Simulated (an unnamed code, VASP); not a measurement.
# HfO2: VASP beside the unnamed code

Aim: how closely do two programs agree when they are given the same cell, functional and k mesh? The cell is taken from a series of runs on this material, whose earlier steps may have relaxed, scaled, displaced or heated it; both programs get it as it stands.

Main program and level: unnamed code; plane waves, with VASP 6.6.1 beside it; PBE.

### 1. The structure

The cell holds 3 atoms: 1 Hf and 2 O. Cell: a = 3.149 Å, b = 3.149 Å, c = 28.700 Å, α = 90.0°, β = 90.0°, γ = 120.0°. Vacuum lies along c.

Coordinates:

```
Hf O
1.0
     3.14933    0.00000    0.00000
    -1.57466    2.72740    0.00000
     0.00000    0.00000   28.70000
Hf O
1 2
Direct
  0.33333 0.66667 0.34843
  0.66667 0.33333 0.38888
  0.66667 0.33333 0.30799
```

### 2. VASP: zone-centre phonons, PBE, pair 1

Second derivatives magnify differences that forces hide, and they need a tight electronic threshold.

Lines of VASP's logs that name or quote its potential files are left out.

Contents of INCAR:

```
SYSTEM = HfO2
PREC = Accurate
ENCUT = 600
EDIFF = 1E-08
NELM = 120
ISMEAR = 0
SIGMA = 0.01
LREAL = .FALSE.
ALGO = Normal
GGA = PE
NBANDS = 17
LASPH = .TRUE.
LORBIT = 11
LWAVE = .FALSE.
LCHARG = .FALSE.
ISIF = 2
LDIPOL = .TRUE.
IDIPOL = 3
DIPOL = 0.5 0.5 0.348
LVHAR = .TRUE.
IBRION = 8
GGA_COMPAT = .FALSE.
EFERMI = MIDGAP
NELMDL = -8
KPAR = 2
```

Contents of POSCAR:

```
HfO2
1.0
    3.1493265394      0.0000000000      0.0000000000
   -1.5746632697      2.7273967880      0.0000000000
    0.0000000000      0.0000000000     28.7000000000
Hf O
1 2
Direct
    0.3333333333      0.6666666667      0.3484320557
    0.6666666667      0.3333333333      0.3888785203
    0.6666666667      0.3333333333      0.3079855911
```

Contents of KPOINTS:

```
Automatic mesh
0
Gamma
12 12 1
0 0 0
```

The projector-augmented-wave data sets are Hf_pv and O (PBE family, release 64).

Command:

```
$ mpirun -np 2 vasp_std
```

Numbers of over 12 decimals in the logs are rounded to 6 here.

Output:

```text
[banner, memory and clock lines left out]
running    2 mpi-ranks, on    1 nodes
 distrk:  each k-point on    1 cores,    2 groups
 distr:  one band on    1 cores,    1 groups

 POSCAR found type information on POSCAR HfO
 POSCAR found :  2 types and       3 ions
 LDA part: xc-table for (Slater+PW92), standard interpolation
 POSCAR, INCAR and KPOINTS ok, starting setup
 FFT: planning ... GRIDC
 FFT: planning ... GRID_SOFT
 FFT: planning ... GRID
 WAVECAR not read
 entering main loop
       N       E                     dE             d eps       ncg     rms          rms(c)
DAV:   1     0.151870866888E+03    0.15187E+03   -0.10847E+04   798   0.107E+03
DAV:   2    -0.121658890471E+02   -0.16404E+03   -0.15817E+03   924   0.219E+02
DAV:   3    -0.334403963487E+02   -0.21275E+02   -0.21199E+02   775   0.841E+01
DAV:   4    -0.338101925928E+02   -0.36980E+00   -0.36873E+00  1009   0.122E+01
DAV:   5    -0.338134556523E+02   -0.32631E-02   -0.32586E-02   868   0.110E+00
DAV:   6    -0.338135327706E+02   -0.77118E-04   -0.77086E-04   970   0.158E-01
DAV:   7    -0.338135355216E+02   -0.27510E-05   -0.27507E-05   874   0.272E-02
DAV:   8    -0.338135356388E+02   -0.11721E-06   -0.11707E-06   971   0.540E-03    0.471E+01
DAV:   9    -0.284120923470E+02    0.54014E+01   -0.26974E+01   719   0.351E+01    0.448E+01
DAV:  10    -0.281857104280E+02    0.22638E+00   -0.16892E+00   720   0.934E+00    0.327E+01
DAV:  11    -0.281503473205E+02    0.35363E-01   -0.42536E-01   831   0.584E+00    0.100E+01
DAV:  12    -0.281240392074E+02    0.26308E-01   -0.53795E-02   745   0.187E+00    0.122E+00
DAV:  13    -0.281240711633E+02   -0.31956E-04   -0.39683E-03   930   0.448E-01    0.516E-01
DAV:  14    -0.281240413104E+02    0.29853E-04   -0.14391E-04   868   0.833E-02    0.263E-01
[...]
DAV:  23    -0.281243497231E+02   -0.70961E-05   -0.33139E-07   822   0.134E-03    0.131E-04
DAV:  24    -0.281243505578E+02   -0.83470E-06   -0.79805E-09   777   0.284E-04    0.142E-04
DAV:  25    -0.281243522370E+02   -0.16792E-05   -0.44787E-08   756   0.502E-04    0.320E-04
DAV:  26    -0.281243523538E+02   -0.11678E-06   -0.35519E-10   754   0.105E-04    0.333E-05
DAV:  27    -0.281243525249E+02   -0.17111E-06   -0.77312E-10   675   0.116E-04    0.131E-05
DAV:  28    -0.281243525383E+02   -0.13392E-07    0.40527E-10   569   0.320E-05    0.187E-05
DAV:  29    -0.281243525556E+02   -0.17315E-07    0.33614E-10   531   0.430E-05    0.277E-06
DAV:  30    -0.281243525594E+02   -0.38142E-08    0.44459E-10   451   0.169E-05
   1 F= -.28124353E+02 E0= -.28124353E+02  d E =0.000000E+00
 Linear response reoptimize wavefunctions to high precision
DAV:   1    -0.281243525595E+02   -0.10573E-09    0.43369E-10   575   0.130E-05
DAV:   2    -0.281243525596E+02   -0.18190E-10    0.43743E-10   405   0.227E-06
 Linear response DOF=           4
 Linear response progress:
  Degree of freedom:   1/  4
       N       E                     dE             d eps       ncg     rms          rms(c)
RMM:   1    -0.217820988996E+00   -0.21782E+00    0.27664E+00  2933   0.103E+01
RMM:   2    -0.211682393242E+00    0.61386E-02   -0.26870E-02  3903   0.118E+00    0.102E+00
RMM:   3    -0.211200873884E+00    0.48152E-03   -0.79730E-04  4727   0.179E-01    0.575E-01
RMM:   4    -0.210432248174E+00    0.76863E-03   -0.80876E-05  5279   0.976E-02    0.191E-01
RMM:   5    -0.210199291783E+00    0.23296E-03   -0.22057E-04  5312   0.339E-02    0.239E-02
RMM:   6    -0.210207012907E+00   -0.77211E-05   -0.12955E-04  5274   0.116E-02    0.216E-02
RMM:   7    -0.210199537363E+00    0.74755E-05   -0.72530E-05  5870   0.310E-03    0.191E-02
RMM:   8    -0.210183535654E+00    0.16002E-04    0.17552E-06  5192   0.224E-03    0.645E-03
RMM:   9    -0.210186282522E+00   -0.27469E-05   -0.21047E-05  5450   0.751E-04    0.240E-03
RMM:  10    -0.210185357203E+00    0.92532E-06   -0.54953E-06  5888   0.273E-04    0.124E-03
RMM:  11    -0.210185179572E+00    0.17763E-06   -0.24249E-06  5431   0.131E-04    0.122E-04
RMM:  12    -0.210185289665E+00   -0.11009E-06   -0.12760E-06  5720   0.641E-05    0.127E-04
RMM:  13    -0.210185290467E+00   -0.80230E-09   -0.56342E-07  5536   0.355E-05    0.194E-05
RMM:  14    -0.210185294153E+00   -0.36860E-08   -0.22806E-07  5388   0.243E-05    0.555E-05
RMM:  15    -0.210185289951E+00    0.42022E-08   -0.13493E-07  5126   0.187E-05    0.451E-06
RMM:  16    -0.210185290116E+00   -0.16517E-09   -0.46027E-08  4301   0.150E-05    0.103E-06
 first order change of Fermi-energy  -0.67149E-04
 force on displaced ion       1 direction 1 : -11.693   0.001   0.000
 Linear response progress:
  Degree of freedom:   2/  4
       N       E                     dE             d eps       ncg     rms          rms(c)
RMM:   1    -0.300557197711E+00   -0.30056E+00    0.21592E+00   905   0.912E+00
RMM:   2    -0.299631876635E+00    0.92532E-03   -0.35767E-02  1016   0.124E+00    0.468E-01
RMM:   3    -0.291247131206E+00    0.83847E-02   -0.27310E-02  1123   0.750E-01    0.573E-01
RMM:   4    -0.286699027459E+00    0.45481E-02   -0.44657E-03  1081   0.382E-01    0.315E-01
RMM:   5    -0.285235344351E+00    0.14637E-02   -0.21166E-03  1220   0.258E-01    0.227E-01
RMM:   6    -0.285288822945E+00   -0.53479E-04   -0.35490E-03  1292   0.325E-01    0.327E-02
RMM:   7    -0.285297536587E+00   -0.87136E-05    0.18235E-04  1222   0.784E-02    0.249E-02
RMM:   8    -0.285539842188E+00   -0.24231E-03    0.15443E-05  1204   0.296E-02    0.195E-02
RMM:   9    -0.285636693864E+00   -0.96852E-04   -0.10526E-05  1209   0.197E-02    0.734E-03
RMM:  10    -0.285666869192E+00   -0.30175E-04   -0.22166E-05  1281   0.654E-03    0.421E-03
RMM:  11    -0.285783971656E+00   -0.11710E-03   -0.19419E-05  1214   0.119E-02    0.253E-03
RMM:  12    -0.285786914734E+00   -0.29431E-05   -0.32727E-05  1225   0.429E-03    0.129E-03
RMM:  13    -0.285793488310E+00   -0.65736E-05   -0.40316E-05  1228   0.307E-03    0.143E-03
RMM:  14    -0.285787046814E+00    0.64415E-05   -0.15088E-05  1258   0.119E-03    0.247E-04
[...]
RMM:  21    -0.285765623935E+00    0.83055E-07    0.49860E-07  1278   0.379E-05    0.487E-06
RMM:  22    -0.285765617576E+00    0.63588E-08    0.43730E-07  1206   0.361E-05    0.228E-06
RMM:  23    -0.285765674246E+00   -0.56669E-07   -0.29747E-08  1191   0.244E-05    0.246E-06
RMM:  24    -0.285765724969E+00   -0.50724E-07   -0.31352E-09  1173   0.201E-05    0.187E-06
RMM:  25    -0.285765808045E+00   -0.83076E-07   -0.18525E-08  1192   0.210E-05    0.144E-06
RMM:  26    -0.285765854573E+00   -0.46528E-07   -0.31435E-09  1127   0.191E-05    0.650E-07
RMM:  27    -0.285765874850E+00   -0.20277E-07   -0.26624E-08  1039   0.180E-05    0.750E-07
RMM:  28    -0.285765877128E+00   -0.22772E-08   -0.24972E-08   964   0.179E-05    0.251E-07
 first order change of Fermi-energy   0.87148E-01
 force on displaced ion       1 direction 3 :  -0.000  -0.000 -32.538
 Linear response progress:
  Degree of freedom:   3/  4
       N       E                     dE             d eps       ncg     rms          rms(c)
RMM:   1    -0.360869812714E+00   -0.36087E+00    0.30499E-01  5790   0.382E+00
RMM:   2    -0.357637191045E+00    0.32326E-02   -0.83544E-03  3837   0.622E-01    0.582E-01
RMM:   3    -0.358922202266E+00   -0.12850E-02   -0.73370E-04  3850   0.179E-01    0.350E-01
RMM:   4    -0.361267565778E+00   -0.23454E-02   -0.69182E-04  3752   0.182E-01    0.300E-02
RMM:   5    -0.360934682729E+00    0.33288E-03   -0.40751E-05  4159   0.362E-02    0.204E-02
RMM:   6    -0.360822821844E+00    0.11186E-03   -0.36964E-06  4306   0.127E-02    0.104E-02
RMM:   7    -0.360828556516E+00   -0.57347E-05   -0.49750E-07  4481   0.351E-03    0.617E-03
RMM:   8    -0.360827526026E+00    0.10305E-05   -0.88887E-07  4767   0.103E-03    0.407E-03
RMM:   9    -0.360830318077E+00   -0.27921E-05   -0.10308E-06  4617   0.635E-04    0.177E-03
RMM:  10    -0.360831769747E+00   -0.14517E-05   -0.57234E-07  4579   0.530E-04    0.238E-04
RMM:  11    -0.360830831201E+00    0.93855E-06   -0.62611E-07  4458   0.126E-04    0.641E-05
RMM:  12    -0.360830925123E+00   -0.93922E-07   -0.73295E-08  5030   0.494E-05    0.341E-05
RMM:  13    -0.360831010718E+00   -0.85595E-07   -0.37906E-08  4888   0.265E-05    0.152E-05
RMM:  14    -0.360831002176E+00    0.85418E-08    0.19119E-08  4777   0.209E-05    0.104E-05
 first order change of Fermi-energy  -0.77764E-04
 force on displaced ion       2 direction 1 :  -1.529   0.005   0.002
 Linear response progress:
  Degree of freedom:   4/  4
       N       E                     dE             d eps       ncg     rms          rms(c)
RMM:   1    -0.415563304020E+00   -0.41556E+00    0.22925E-01  1562   0.400E+00
RMM:   2    -0.389536630677E+00    0.26027E-01   -0.12557E-02  1049   0.772E-01    0.711E-01
RMM:   3    -0.389957777265E+00   -0.42115E-03   -0.70910E-03   974   0.457E-01    0.463E-01
RMM:   4    -0.390076480280E+00   -0.11870E-03   -0.36150E-03   982   0.330E-01    0.286E-01
RMM:   5    -0.390513873467E+00   -0.43739E-03   -0.70538E-04  1011   0.153E-01    0.387E-02
RMM:   6    -0.390395961968E+00    0.11791E-03   -0.19040E-05  1063   0.294E-02    0.334E-02
RMM:   7    -0.390410533047E+00   -0.14571E-04   -0.98050E-06  1083   0.138E-02    0.102E-02
RMM:   8    -0.390420123515E+00   -0.95905E-05    0.16623E-08  1106   0.368E-03    0.476E-03
RMM:   9    -0.390433735922E+00   -0.13612E-04   -0.64413E-07  1108   0.266E-03    0.207E-03
RMM:  10    -0.390452130383E+00   -0.18394E-04   -0.52504E-07  1177   0.243E-03    0.845E-04
RMM:  11    -0.390460932857E+00   -0.88025E-05   -0.25338E-07  1190   0.141E-03    0.811E-04
RMM:  12    -0.390463871090E+00   -0.29382E-05   -0.75615E-07  1212   0.166E-03    0.627E-04
RMM:  13    -0.390461440436E+00    0.24307E-05   -0.40452E-07  1229   0.766E-04    0.478E-04
RMM:  14    -0.390458296738E+00    0.31437E-05   -0.17545E-06  1227   0.391E-04    0.163E-04
RMM:  15    -0.390456596676E+00    0.17001E-05   -0.91273E-07  1225   0.191E-04    0.392E-05
RMM:  16    -0.390454804867E+00    0.17918E-05   -0.28563E-07  1220   0.162E-04    0.455E-05
RMM:  17    -0.390454199922E+00    0.60494E-06    0.25738E-08  1204   0.806E-05    0.400E-05
RMM:  18    -0.390453700612E+00    0.49931E-06    0.88649E-08  1154   0.841E-05    0.557E-06
RMM:  19    -0.390453647452E+00    0.53161E-07    0.37032E-08  1155   0.465E-05    0.286E-06
RMM:  20    -0.390453621537E+00    0.25915E-07   -0.35049E-08  1141   0.426E-05    0.513E-06
RMM:  21    -0.390453684290E+00   -0.62753E-07    0.65320E-08  1121   0.293E-05    0.825E-07
RMM:  22    -0.390453711231E+00   -0.26941E-07    0.29182E-08  1055   0.205E-05    0.688E-07
RMM:  23    -0.390453751271E+00   -0.40040E-07    0.55899E-08  1090   0.206E-05    0.288E-07
RMM:  24    -0.390453754826E+00   -0.35551E-08    0.48543E-08   905   0.174E-05    0.164E-07
 first order change of Fermi-energy  -0.24071E+01
 force on displaced ion       2 direction 3 :  -0.000  -0.000 -18.846
 Linear response finished
```

Hardware: 2 MPI ranks of Intel Xeon 6975P-C (Granite Rapids), shared host.

OUTCAR, selected parts (step 2):

```text
ion  position               nearest neighbor table
   1  0.333  0.667  0.348-   2 2.16   3 2.16   2 2.16   3 2.16   2 2.16   3 2.16
   2  0.667  0.333  0.389-   1 2.16   1 2.16   1 2.16
   3  0.667  0.333  0.308-   1 2.16   1 2.16   1 2.16

  LATTYP: Found a hexagonal cell.
 ALAT       =     3.1493265394
 C/A-ratio  =     9.1130594560

 Subroutine GETGRP returns: Found 12 space group operations
 (whereof  6 operations were pure point group operations)

The static configuration has the point symmetry C_3v.
 The point group associated with its full space group is D_3h.

 Found     19 irreducible k-points:

   k-points           NKPTS =     19   k-points in BZ     NKDIM =     19   number of bands    NBANDS=     17

   dimension x,y,z NGX =    28 NGY =   28 NGZ =  240
   dimension x,y,z NGXF=    56 NGYF=   56 NGZF=  480

   ENCUT  =  600.0 eV  44.10 Ry    6.64 a.u.   6.29  6.29 57.32*2*pi/ulx,y,z

   NELECT =      22.0000    total number of electrons

 k-points in reciprocal lattice and weights: Automatic mesh
   0.00000000  0.00000000  0.00000000       0.007
   0.08333333  0.00000000  0.00000000       0.042
   0.16666667 -0.00000000  0.00000000       0.042
   0.25000000 -0.00000000  0.00000000       0.042
   0.33333333 -0.00000000  0.00000000       0.042
   0.41666667 -0.00000000  0.00000000       0.042
   0.50000000 -0.00000000  0.00000000       0.021
   0.08333333  0.08333333  0.00000000       0.042
   0.16666667  0.08333333  0.00000000       0.083
[...]
0.33333333  0.25000000  0.00000000       0.083
   0.33333333  0.33333333  0.00000000       0.014

 dipolmoment           0.000000      0.000000     -0.000000 electrons x Angstroem

 average (electrostatic) potential at core
       1 -48.2000       2 -80.2586       3 -80.2586

  Total       -1.8209395     -1.8209395     -0.4345103      0.0000000     -0.0000000      0.0000000
  in kB      -11.8347255    -11.8347255     -2.8239872      0.0000000     -0.0000000      0.0000000
  external PRESSURE =      -8.8311461 kB  Pullay stress =       0.0000000 kB

  energy-cutoff  :      600.00
  volume of cell :      246.52
      direct lattice vectors                 reciprocal lattice vectors
     3.149326539  0.000000000  0.000000000     0.317528204  0.183324994  0.000000000
    -1.574663270  2.727396788  0.000000000     0.000000000  0.366649988  0.000000000
     0.000000000  0.000000000 28.700000000     0.000000000  0.000000000  0.034843206

 POSITION                                       TOTAL-FORCE (eV/Angst)
 -----------------------------------------------------------------------------------
     -0.00000      1.81826     10.00000         0.000000     -0.000000     -0.000000
      1.57466      0.90913     11.16081        -0.000000      0.000000     -0.151493
      1.57466      0.90913      8.83919        -0.000000      0.000000      0.151493
 -----------------------------------------------------------------------------------
    total drift:                                0.000000     -0.000000     -0.000122

 Eigenvectors and eigenvalues of the dynamical matrix
 ----------------------------------------------------

   1 f  =   20.372006 THz   128.001091 2PiTHz  679.536989 cm-1    84.251811 meV
             X         Y         Z           dx          dy          dz
     -0.000000  1.818265 10.000000     0.000000    0.000000    0.000000
      1.574663  0.909132 11.160814    -0.000000   -0.000000   -0.707107
      1.574663  0.909132  8.839186    -0.000000   -0.000000    0.707107

   2 f  =   14.385727 THz    90.388191 2PiTHz  479.856215 cm-1    59.494561 meV
             X         Y         Z           dx          dy          dz
     -0.000000  1.818265 10.000000     0.000000    0.000000    0.470708
      1.574663  0.909132 11.160814    -0.000000   -0.000000   -0.623872
      1.574663  0.909132  8.839186    -0.000000   -0.000000   -0.623872

   3 f  =   10.259949 THz    64.465161 2PiTHz  342.235060 cm-1    42.431720 meV
             X         Y         Z           dx          dy          dz
     -0.000000  1.818265 10.000000     0.000002    0.389995   -0.000000
      1.574663  0.909132 11.160814    -0.000004   -0.651116    0.000000
      1.574663  0.909132  8.839186    -0.000004   -0.651116    0.000000

   4 f  =   10.259949 THz    64.465161 2PiTHz  342.235060 cm-1    42.431720 meV
             X         Y         Z           dx          dy          dz
     -0.000000  1.818265 10.000000    -0.389995    0.000002   -0.000000
      1.574663  0.909132 11.160814     0.651116   -0.000004   -0.000000
      1.574663  0.909132  8.839186     0.651116   -0.000004   -0.000000

   5 f/i=    0.000995 THz     0.006252 2PiTHz    0.033189 cm-1     0.004115 meV
             X         Y         Z           dx          dy          dz
     -0.000000  1.818265 10.000000    -0.849545   -0.355214    0.000000
      1.574663  0.909132 11.160814    -0.254423   -0.106380    0.000000
      1.574663  0.909132  8.839186    -0.254423   -0.106380    0.000000

   6 f/i=    0.000995 THz     0.006252 2PiTHz    0.033189 cm-1     0.004115 meV
             X         Y         Z           dx          dy          dz
     -0.000000  1.818265 10.000000    -0.355214    0.849545    0.000000
      1.574663  0.909132 11.160814    -0.106380    0.254423    0.000000
      1.574663  0.909132  8.839186    -0.106380    0.254423    0.000000

   7 f/i=    1.291908 THz     8.117298 2PiTHz   43.093417 cm-1     5.342900 meV
             X         Y         Z           dx          dy          dz
     -0.000000  1.818265 10.000000     0.000000    0.000000    0.882289
      1.574663  0.909132 11.160814     0.000000    0.000000    0.332841
      1.574663  0.909132  8.839186     0.000000    0.000000    0.332841

   8 f/i=    6.523257 THz    40.986830 2PiTHz  217.592416 cm-1    26.978009 meV
             X         Y         Z           dx          dy          dz
     -0.000000  1.818265 10.000000     0.000000    0.000000    0.000000
      1.574663  0.909132 11.160814    -0.707107   -0.000001    0.000000
      1.574663  0.909132  8.839186     0.707107    0.000001    0.000000

   9 f/i=    6.523257 THz    40.986830 2PiTHz  217.592416 cm-1    26.978009 meV
             X         Y         Z           dx          dy          dz
     -0.000000  1.818265 10.000000    -0.000000   -0.000000    0.000000
      1.574663  0.909132 11.160814     0.000001   -0.707107    0.000000
      1.574663  0.909132  8.839186    -0.000001    0.707107    0.000000

 ELASTIC MODULI CONTR FROM IONIC RELAXATION (kBar)
 Direction    XX          YY          ZZ          XY          YZ          ZX
 --------------------------------------------------------------------------------
 XX         -15.0551    -15.0515    -85.3644      0.0000     -0.0000     -0.0000
 YY         -15.0515    -15.0551    -85.3644      0.0000     -0.0000     -0.0000
 ZZ         -85.3644    -85.3644   -484.0843      0.0000     -0.0000     -0.0000
 XY           0.0000      0.0000      0.0000     -0.0018      0.0000      0.0000
 YZ          -0.0000     -0.0000     -0.0000      0.0000     -0.0000      0.0000
 ZX          -0.0000     -0.0000     -0.0000     -0.0000      0.0000     -0.0000
 --------------------------------------------------------------------------------

 vacuum level on the upper side and lower side of the slab         1.641         1.641
```

The gap is read on the k-mesh alone, so it is an upper bound where the band edges lie off the mesh. Energies printed during the response cycles are not total energies of the cell. Harder data sets than Hf_pv exist (the GW ones), and pressures, volumes and forces can shift noticeably with them.

### Rerun: the dipole correction in a response run

The input of VASP's phonon run in step 2 combines linear response (IBRION = 8) with the dipole correction (LDIPOL). VASP doesn't warn of that, but in this version the combination can spoil the modes that move atoms along the normal. The modes show it: a free slab can be moved in any direction at no cost, so three of them must be zero, yet only two lie within 10 cm⁻¹ of zero.

The rerun leaves the dipole correction out. Changes to INCAR:

```diff
-LDIPOL = .TRUE.
-IDIPOL = 3
-DIPOL = 0.5 0.5 0.348
-LVHAR = .TRUE.
-KPAR = 2
+KPAR = 4
```

KPAR shares the k points among the ranks. The runs side by side:

| run | LDIPOL |
| --- | --- |
| first run | on |
| rerun | off |
| finite displacements | on |

The modes in cm⁻¹, with imaginary ones negative and each column sorted, so that a row need not be the same vibration throughout:

| no. | first run | rerun | finite displacements |
| --- | --- | --- | --- |
| 1 | -217.6 | -217.6 | -217.7 |
| 2 | -217.6 | -217.6 | -217.7 |
| 3 | -43.1 | 0.0 | 0.0 |
| 4 | 0.0 | 0.0 | 0.0 |
| 5 | 0.0 | 0.0 | 0.0 |
| 6 | 342.2 | 342.2 | 342.4 |
| 7 | 342.2 | 342.2 | 342.4 |
| 8 | 479.9 | 517.7 | 523.4 |
| 9 | 679.5 | 679.0 | 679.0 |

Finite displacements (IBRION = 6) are an independent check, and do work with the dipole correction. Row by row, the rerun and that check differ by at most 5.7 cm⁻¹. The first run was on 2 MPI ranks of Intel Xeon 6975P-C (Granite Rapids), shared host. The new runs used another build of VASP 6.6.1, on 4 MPI ranks of AMD EPYC (Zen 3) in a virtual machine, shared host.

Row by row, the first run and the rerun differ most at no. 3 (-43.1 against 0.0 cm⁻¹) and no. 8 (479.9 against 517.7 cm⁻¹). The new values replace the first ones. The other numbers above are still those of the first settings.

[end of part 1 of 2]

[Lines on the potential files, build, host, timing and source positions are cut from VASP's logs without a mark.]

[Logs are printed without paths, hosts, clocks, repeated set-up lines and the standing remarks that a program may print on its own settings, such as how far it seeks lower states.]

[Hosts, paths, dates, database ids (printed as entryN), source tags and the programs' standing remarks are cut or masked in the printed files.]

[VASP runs that did not converge can be left out without a line of their own.]
